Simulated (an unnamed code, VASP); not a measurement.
# How long does evGW₀@PBE take for KRuN?

The system is a periodic cell of composition KRuN. A run at the evGW₀@PBE level (3 atoms, 4×4×2 k mesh) finished in 22 min in VASP, with 1 MPI rank on an AMD EPYC 9R45 (Zen 5).

Cell: 3 atoms, edges of 3.283, 3.283 and 5.914 Å, angles of 106.1°, 106.1° and 60.2°, 17.46 Å³ per atom. Single points, run with VASP 6.6.1. Settings: no spin polarisation.

| Method | Basis | k mesh | Gap (eV) | Pressure (GPa) | Largest force (eV/Å) | Wall time | Hardware | Notes |
| --- | --- | --- | --- | --- | --- | --- | --- | --- |
| PBE | PAW (K_sv_GW, N_GW, Ru_sv_GW), 450 eV | 4×4×2 | 0.88 | – | 0.428 | 18 s | 1 MPI rank, AMD EPYC 9R45 (Zen 5) | also forces and stress |
| r²SCAN | PAW (K_sv, N, Ru_pv), 660 eV | 5×5×3 | 0.80 | −3.1 | 0.133 | 86 s | 1 MPI rank, Intel Xeon Platinum 8488C (Sapphire Rapids) | also forces, stress and fields on a grid |
| HSE06 | PAW (K_sv, N, Ru_pv), 520 eV | 5×5×3 | 1.15 | −5.1 | 0.376 | 55 min | 1 MPI rank, AMD EPYC (Zen 5) | also forces and stress |
| PBE0 | PAW (K_sv, N, Ru_pv), 520 eV | 5×5×3 | 1.86 | −5.2 | 0.360 | 46 min | 1 MPI rank, Intel Xeon | also forces and stress |
| evGW₀@PBE | PAW (K_sv_GW, N_GW, Ru_sv_GW), 450 eV | 4×4×2 | 1.71 | – | – | 22 min | 1 MPI rank, AMD EPYC 9R45 (Zen 5) | 142 bands; screening to 150 eV; 4 iterations; PRECFOCK = Fast |

No ratio to PBE is drawn for the higher levels, since the runs differ in hardware or settings. The 1.71 eV of evGW₀@PBE is a quasiparticle gap; its starting point has 0.88 eV. The times of r²SCAN, HSE06 and PBE0 include a first step with PBE, which took 21 s, 19 s and 15 s. Of the 22 min for evGW₀@PBE, the GW step itself took 20 min.

The cell is the same as above. Single points with forces and stress, computed with the unnamed code. Settings: a 5×5×3 k mesh; no spin polarisation. Hardware for each run: 2 threads of an Arm Neoverse V1.

| Method | Basis | Gap (eV) | Pressure (GPa) | Largest force (eV/Å) | Notes |
| --- | --- | --- | --- | --- | --- |
| PBE | PAW, 420 eV | 0.75 | −1.1 | 0.065 | also fields on a grid |
| r²SCAN | PAW, 500 eV | 0.79 | −3.5 | 0.157 | also DOS |
| PBE0 | PAW, 420 eV | 1.80 | −5.5 | 0.396 |  |

No ratio to PBE is drawn for r²SCAN or PBE0, since the runs differ in settings. The gap is 1.05 eV wider with PBE0 than with PBE.

Each step of the evGW₀@PBE run was launched with `mpirun -np 1 vasp_std > vasp.out`.

Each time is the wall time of a single run on a shared host, where other jobs can slow it. The unnamed code was a development build of December 2026. Gaps are read on the k mesh, which can miss the band edges. Results belong to these settings; their convergence is not shown here.

A closer look at the VASP input:

There is a warning in the output of one of the VASP runs behind these results (KRuN, GW on PBE, 4×4×2 mesh):

```
Automatic setting of frequency mesh for GW failed. Frequency mesh
properly not suitable for determining QP energies. Consider
increasing number of kpoints.
```

The frequency grid, with NOMEGA = 48 and OMEGAMAX left to VASP, is too coarse for a Kohn–Sham gap of 0.88 eV. The warning speaks of k-points, but it appears when OMEGAMAX/NOMEGA is more than about half the Kohn–Sham gap, and a denser frequency grid ends it on the same k mesh.

The run was repeated with these lines in the INCAR, all else as before:

```
NOMEGA = 96
OMEGAMAX = 30
```

The warning no longer appears. A third run, with NOMEGA = 192, tests whether that is enough.

|  | first run | second run | third run |
| --- | --- | --- | --- |
| quasiparticle gap (eV) | 1.71 | 1.40 | 1.37 |
| least direct quasiparticle gap (eV) | 2.30 | 1.90 | 1.85 |

The coarse grid made the gap 0.31 eV wider than the second run's. Refining further moves it by only 0.03 eV, so about 1.37 eV is the value to keep from these settings. The k mesh, the bands and the response cutoff are unchanged, so this says nothing about their convergence.

All runs used VASP 6.6.1, the later ones in a build with local bug fixes that don't change this comparison. The second took 53 min on one core of an Intel Xeon Platinum 8375C, on a shared host.

The unnamed-code runs were started with `dft run input.yaml --threads 2 --pin off --max-ram 5632MiB --backend cpu --events-out ev --progress --plain --runs-dir out`.
